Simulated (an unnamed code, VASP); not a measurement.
# AlPt (Pt-Al-Al-Pt stack, (100) layers) in two plane-wave programs, part 2 of 2

Wanted: the spread between two codes on one cell, functional and k mesh. Of the first pair: The structure shown is the start of the unnamed-code relaxation below; VASP solves that cell, so the two are compared at the walk's first step.

VASP 6.6.1 and the unnamed code.

So far. Step 4 (Differences): The forces differ by 2.3 meV/Å r.m.s., which is 0.2 % of the r.m.s. force of 1.340 eV/Å (both taken over all components). Where the cell holds vacuum, a pressure given here is an average over it and none of the material. Step 5 (unnamed code: relaxation, PBEsol): This is the run of step 2 again, met here at its other cell.

### Step 6. VASP: single point, PBEsol, relaxed cell, pair 2

Level of this step: PBEsol; plane waves and PAW (Pt, Al) (VASP).

The same cell, functional, mesh and smearing now go to VASP, with its own data sets.

Contents of INCAR:

```
SYSTEM = AlPt
PREC = Accurate
ENCUT = 400
EDIFF = 1E-06
NELM = 120
ISMEAR = 0
SIGMA = 0.1
LREAL = .FALSE.
ALGO = Normal
GGA = PS
NBANDS = 19
LASPH = .TRUE.
LORBIT = 11
LWAVE = .FALSE.
LCHARG = .FALSE.
ISIF = 2
LDIPOL = .TRUE.
IDIPOL = 3
DIPOL = 0.5 0.5 0.237
LVHAR = .TRUE.
GGA_COMPAT = .FALSE.
NELMDL = -8
KPAR = 2
```

Contents of POSCAR:

```
AlPt
1.0
    2.8017269108      0.0000000000      0.0000000000
    0.0000000000      2.8017269108      0.0000000000
    0.0000000000      0.0000000000     35.9499996950
Pt Al
2 2
Direct
    0.0000000000      0.0000000000      0.1637616563
    0.5000000000      0.5000000000      0.3112035772
    0.5000000000      0.5000000000      0.2068222144
    0.0000000000      0.0000000000      0.2681430191
```

Contents of KPOINTS:

```
Automatic mesh
0
Gamma
8 8 1
0 0 0
```

PAW data sets: Pt and Al (PBE family, release 64).

Run with:

```bash
> mpirun -np 2 vasp_std
```

Numbers of over 12 decimals in the logs are rounded to 6 here.

Output:

```text
[banner, memory and clock lines left out]
running    2 mpi-ranks, on    1 nodes
[...]
[... a notice as in an earlier step ...]

 LDA part: xc-table for (Slater+PW92), standard interpolation
 POSCAR, INCAR and KPOINTS ok, starting setup
[...]
entering main loop
       N       E                     dE             d eps       ncg     rms          rms(c)
DAV:   1     0.158765405885E+03    0.15877E+03   -0.78680E+03   570   0.821E+02
DAV:   2    -0.122416937282E+02   -0.17101E+03   -0.16235E+03   833   0.178E+02
DAV:   3    -0.249114048687E+02   -0.12670E+02   -0.12203E+02   681   0.530E+01
DAV:   4    -0.252069696204E+02   -0.29556E+00   -0.29497E+00   801   0.901E+00
[...]
DAV:  26    -0.231685565608E+02   -0.90986E-05   -0.68165E-07   446   0.449E-03    0.236E-03
DAV:  27    -0.231685593814E+02   -0.28207E-05   -0.21675E-07   442   0.302E-03    0.747E-04
DAV:  28    -0.231685603586E+02   -0.97719E-06   -0.32444E-08   422   0.110E-03
   1 F= -.23168560E+02 E0= -.23165554E+02  d E =-.601320E-02
```

Parts of OUTCAR (step 6):

```text
  Total        0.0105859      0.0105859      0.0449361      0.0000000      0.0000000      0.0000000
  in kB        0.0601016      0.0601016      0.2551266      0.0000000      0.0000000      0.0000000
  external PRESSURE =       0.1251099 kB  Pullay stress =       0.0000000 kB

 POSITION                                       TOTAL-FORCE (eV/Angst)
 -----------------------------------------------------------------------------------
      0.00000      0.00000      5.88723         0.000000      0.000000     -0.020821
      1.40086      1.40086     11.18777         0.000000     -0.000000      0.020821
      1.40086      1.40086      7.43526         0.000000     -0.000000      0.016777
      0.00000      0.00000      9.63974         0.000000     -0.000000     -0.016777
 -----------------------------------------------------------------------------------
    total drift:                                0.000000      0.000000     -0.000162

  FREE ENERGIE OF THE ION-ELECTRON SYSTEM (eV)
  ---------------------------------------------------
  free  energy   TOTEN  =       -23.1685603586 eV

  energy  without entropy=      -23.1625471584  energy(sigma->0) =      -23.16555376

[... 1 part as in an earlier step ...]

[... 2 further parts left out ...]
[key lines of the parts left out:]
E-fermi :  -2.0353
```

The run ends at a pressure of 0.01 GPa, with forces up to 0.021 eV/Å.

### Step 7. Comparison

What differs besides the data sets and the points named for the pairs above, as far as they apply: the data sets hold 42 valence electrons in the unnamed code (on its PAW soft_1 files) and 26 in VASP. Total energies have different zeros and are not compared.

The largest component of a force difference here is 20 meV/Å. Where the cell holds vacuum, a pressure given here is an average over it and none of the material.

### Step 8. VASP: zone-centre phonons, PBEsol

Second derivatives magnify differences that forces hide, and they need a tight electronic threshold.

INCAR, as its differences from that of step 6:

```diff
@@ -2,7 +2,7 @@
 PREC = Accurate
-ENCUT = 400
-EDIFF = 1E-06
+ENCUT = 500
+EDIFF = 1E-08
 NELM = 120
-ISMEAR = 0
-SIGMA = 0.1
+ISMEAR = 1
+SIGMA = 0.2
 LREAL = .FALSE.
@@ -20,2 +20,3 @@
 LVHAR = .TRUE.
+IBRION = 8
 GGA_COMPAT = .FALSE.
```

Contents of POSCAR:

```
AlPt
1.0
    2.8075795914      0.0000000000      0.0000000000
    0.0000000000      2.8075795914      0.0000000000
    0.0000000000      0.0000000000     35.9499996950
Pt Al
2 2
Direct
    0.0000000000      0.0000000000      0.1638700482
    0.5000000000      0.5000000000      0.3110951853
    0.5000000000      0.5000000000      0.2065590802
    0.0000000000      0.0000000000      0.2684061533
```

Contents of KPOINTS:

```
Automatic mesh
0
Gamma
6 6 1
0 0 0
```

Run with:

```bash
> mpirun -np 2 vasp_std
```

Output:

```text
[... set-up lines as in an earlier step ...]
 entering main loop
       N       E                     dE             d eps       ncg     rms          rms(c)
DAV:   1     0.176445471910E+03    0.17645E+03   -0.87496E+03   380   0.978E+02
DAV:   2    -0.114340401966E+02   -0.18788E+03   -0.17813E+03   569   0.190E+02
DAV:   3    -0.250166792933E+02   -0.13583E+02   -0.13261E+02   443   0.560E+01
DAV:   4    -0.253060392130E+02   -0.28936E+00   -0.28887E+00   506   0.924E+00
[...]
DAV:  27    -0.231719548708E+02   -0.83523E-07   -0.78342E-10   283   0.130E-04    0.765E-05
DAV:  28    -0.231719549223E+02   -0.51461E-07   -0.66114E-10   274   0.107E-04    0.941E-06
DAV:  29    -0.231719549306E+02   -0.83110E-08   -0.63929E-11   264   0.515E-05
   1 F= -.23171955E+02 E0= -.23172048E+02  d E =0.278384E-03
 Linear response reoptimize wavefunctions to high precision
DAV:   1    -0.231719549343E+02   -0.36539E-08   -0.11056E-11   258   0.350E-05
DAV:   2    -0.231719549342E+02    0.38199E-10    0.34253E-11   237   0.226E-05
 Linear response DOF=           4
 Linear response progress:
[...]
RMM:  10    -0.465365867224E-02   -0.30311E-07   -0.28005E-09  1036   0.371E-05    0.201E-05
RMM:  11    -0.465369273358E-02   -0.34061E-07   -0.48519E-09  1020   0.239E-05    0.115E-05
RMM:  12    -0.465370063194E-02   -0.78984E-08   -0.62179E-09  1053   0.915E-06    0.144E-06
 first order change of Fermi-energy   0.69145E-06
 force on displaced ion       3 direction 1 :  -4.516   0.000  -0.001
 Linear response progress:
  Degree of freedom:   4/  4
       N       E                     dE             d eps       ncg     rms          rms(c)
RMM:   1    -0.363425902216E-01   -0.36343E-01   -0.22505E-02  1065   0.135E+00
RMM:   2    -0.255012737442E-01    0.10841E-01   -0.21693E-02   623   0.364E-01    0.325E-01
RMM:   3    -0.608467360161E-01   -0.35345E-01   -0.26202E-02   750   0.901E-01    0.121E+00
RMM:   4    -0.177496122832E-01    0.43097E-01   -0.20664E-02   726   0.624E-01    0.165E-01
[...]
RMM:  21    -0.172239669971E-01    0.35031E-07    0.35533E-08   550   0.630E-06    0.125E-06
RMM:  22    -0.172239455676E-01    0.21430E-07   -0.11786E-08   547   0.461E-06    0.635E-07
RMM:  23    -0.172239413208E-01    0.42467E-08   -0.14045E-08   494   0.229E-06    0.347E-07
 first order change of Fermi-energy   0.21049E+00
 force on displaced ion       3 direction 3 :  -0.000  -0.000  -5.842
 Linear response finished
```

OUTCAR, selected parts (step 8):

```text
  Total       -0.8656596     -0.8656596      0.6475867      0.0000000      0.0000000      0.0000000
  in kB       -4.8943465     -4.8943465      3.6613854      0.0000000      0.0000000      0.0000000
  external PRESSURE =      -2.0424359 kB  Pullay stress =       0.0000000 kB

 POSITION                                       TOTAL-FORCE (eV/Angst)
 -----------------------------------------------------------------------------------
      0.00000      0.00000      5.89113         0.000000     -0.000000     -0.255455
      1.40379      1.40379     11.18387         0.000000      0.000000      0.255455
      1.40379      1.40379      7.42580         0.000000      0.000000      0.306240
      0.00000      0.00000      9.64920         0.000000      0.000000     -0.306240
 -----------------------------------------------------------------------------------
    total drift:                               -0.000000      0.000000      0.000037

[... 2 further parts left out ...]
```

Energies printed during the response cycles are not total energies of the cell.

### Step 9. The unnamed code: zone-centre phonons, PBEsol

The same cell, functional, mesh and smearing now go to the unnamed code, which takes its cutoff from its data sets.

The cell is taken from a series of runs on this material, whose earlier steps may have relaxed, scaled, displaced or heated it; both programs get it as it stands.

Contents of input.yaml:

```yaml
crystal:
  lattice:
    - [2.8075795914, 0.0, 0.0]
    - [0.0, 2.8075795914, 0.0]
    - [0.0, 0.0, 35.949999695]
  atoms:
    - { symbol: Pt, position: [0.0, 0.0, 0.1638700482] }
    - { symbol: Al, position: [0.5, 0.5, 0.2065590802] }
    - { symbol: Al, position: [0.0, 0.0, 0.2684061533] }
    - { symbol: Pt, position: [0.5, 0.5, 0.3110951853] }
  periodic: [true, true, false]
kpoints:
  mp_grid: { grid: [6, 6, 1] }
hamiltonian:
  xc: pbesol
  pseudopotentials: { kind: paw, paw: { folder: soft_1 }, xc_functional: pbe }
scf:
  occupations: { method: methfessel_paxton, width: 0.2 }
output:
  eigenvalues: true
phonons:
  method: dfpt
  qmesh: [2, 2, 1]
  temperatures: { t_max: 1000, t_step: 50 }
  qpath:
    path: [[0.0, 0.0, 0.0], [0.0, 0.5, 0.0], [0.5, 0.5, 0.0], [0.0, 0.0, 0.0]]
    npoints: 10
```

Run with:

```bash
> dft run input.yaml --threads 4 --pin off --max-ram 12288MiB --backend cpu --events-out ev --progress --plain --runs-dir out
```

Output:

```text
[...]
largest difference from the sums on the solved wave vectors: F 2.65e-1 eV, S 3.64e-4 and C_V 9.90e-5 eV/K
  zero-point energy: 0.146035 eV/cell   skipped modes (ω ≤ 0): 13, of them read as no rigid motion or as one in doubt: 10 (9.504e-2 modes/cell left out, lowest -17.05 cm⁻¹)   left out of the sums: 8.44e-3 of the cell's modes: C_V's classical limit lies that fraction below 3 k_B per atom; for a crystal, a wire or a layer, F and S can be off by more, and a phonons.interpolated_qmesh denser along its periods is the remedy for the sampling
[key lines of the parts left out:]
SCF converged after 13 iterations
Free energy (F): -25820.912793 eV
Fermi energy:    -5.183886 eV
```

Run time: 2.1 min. Hardware: 4 threads of Arm Neoverse V1, shared host; peak memory 1 GiB.

### Step 10. Comparison

What differs besides the data sets and the points named for the pairs above, as far as they apply: VASP's run holds the zone centre alone; the data sets hold 42 valence electrons in the unnamed code (on its PAW soft_1 files) and 26 in VASP; the cutoff is 420 eV in the unnamed code and 500 eV in VASP. Total energies have different zeros and are not compared.

Zone-centre modes by rising frequency (cm⁻¹; imaginary ones negative):

```
program                                                                             modes
 unnamed      -11.8, -11.8, 0.0, 0.0, 0.0, 72.8, 215.8, 215.8, 232.7, 232.7, 305.6, 350.5
   VASP  -207.0, -11.9, -11.9, -0.1, -0.1, 71.4, 217.6, 217.6, 234.6, 234.6, 304.2, 349.5
```

The two lists differ in the order or number of single and degenerate modes, so they aren't paired one by one; the r.m.s. figure in the results sets the two lists side by side in order. Where the cell holds vacuum, a pressure given here is an average over it and none of the material.

### Step 11. Results

```json
{
  "r.m.s. force difference (single point, PBEsol, start cell, pair 1)": "0.17 % of the r.m.s. force",
  "r.m.s. force difference (single point, PBEsol, relaxed cell, pair 2)": "10 meV/Å",
  "r.m.s. difference of the optical zone-centre modes, each program's sorted by frequency (zone-centre phonons, PBEsol)": "65 cm⁻¹"
}
```

**Reading.** The r.m.s. force difference is 10 meV/Å (single point, PBEsol, relaxed cell, pair 2), within the 12 meV/Å picked in this series as the mark of a large difference. The data sets hold unlike numbers of valence electrons (42 in the unnamed code and 26 in VASP), so part of the differences may come from the potentials. What causes the difference of the zone-centre phonons, PBEsol pair stays open here. 5 further pairs of this series are not shown here. Such differences can come from data sets, numerical settings and the points named under the comparisons, not from the functional's error against experiment.

### Rerun: the dipole correction in a response run

The input of VASP's phonon run in step 8 combines linear response (IBRION = 8) with the dipole correction (LDIPOL). VASP doesn't warn of that, but in this version the combination can spoil the modes that move atoms along the normal. The modes show it: a free slab can be moved in any direction at no cost, so three of them must be zero, yet only two lie within 10 cm⁻¹ of zero.

The rerun leaves the dipole correction out. Changes to INCAR:

```diff
-LDIPOL = .TRUE.
-IDIPOL = 3
-DIPOL = 0.5 0.5 0.237
-LVHAR = .TRUE.
```

The runs side by side:

| run | LDIPOL |
| --- | --- |
| first run | on |
| rerun | off |
| finite displacements | on |

The modes in cm⁻¹, with imaginary ones negative and each column sorted, so that a row need not be the same vibration throughout:

| no. | first run | rerun | finite displacements | unnamed code, unchanged |
| --- | --- | --- | --- | --- |
| 1 | -207.0 | -19.5 | -11.2 | -11.8 |
| 2 | -11.9 | -19.5 | -11.2 | -11.8 |
| 3 | -11.9 | -0.1 | -0.1 | 0.0 |
| 4 | -0.1 | -0.1 | -0.1 | 0.0 |
| 5 | -0.1 | 0.0 | -0.1 | 0.0 |
| 6 | 71.4 | 72.6 | 72.6 | 72.8 |
| 7 | 217.6 | 217.6 | 217.6 | 215.8 |
| 8 | 217.6 | 217.6 | 217.6 | 215.8 |
| 9 | 234.6 | 232.6 | 234.3 | 232.7 |
| 10 | 234.6 | 232.6 | 234.3 | 232.7 |
| 11 | 304.2 | 303.0 | 306.2 | 305.6 |
| 12 | 349.5 | 349.5 | 350.2 | 350.5 |

Finite displacements (IBRION = 6) are an independent check, and do work with the dipole correction. Row by row, the rerun and that check differ most at no. 1 (-19.5 against -11.2 cm⁻¹) and no. 2 (-19.5 against -11.2 cm⁻¹). Where the two methods differ, the frequency stays in doubt. The first run was on 2 MPI ranks of AMD EPYC 9R45 (Zen 5), shared host. The new runs used another build of VASP 6.6.1, on 2 MPI ranks of AMD EPYC (Zen 4) in a virtual machine, shared host.

Row by row, the first run and the rerun differ most at no. 1 (-207.0 against -19.5 cm⁻¹), no. 2 (-11.9 against -19.5 cm⁻¹) and no. 3 (-11.9 against -0.1 cm⁻¹). Row by row, the rerun and the unnamed code differ most at no. 1 (-19.5 against -11.8 cm⁻¹) and no. 2 (-19.5 against -11.8 cm⁻¹). The new values replace the first ones. The other numbers above are still those of the first settings.

[Lines on the potential files, build, host, timing and source positions are cut from VASP's logs without a mark.]

[Logs are printed without paths, hosts, clocks, repeated set-up lines and the standing remarks that a program may print on its own settings, such as how far it seeks lower states.]

[Hosts, paths, dates, database ids (printed as entryN), source tags and the programs' standing remarks are cut or masked in the printed files.]

[VASP runs that did not converge can be left out without a line of their own.]
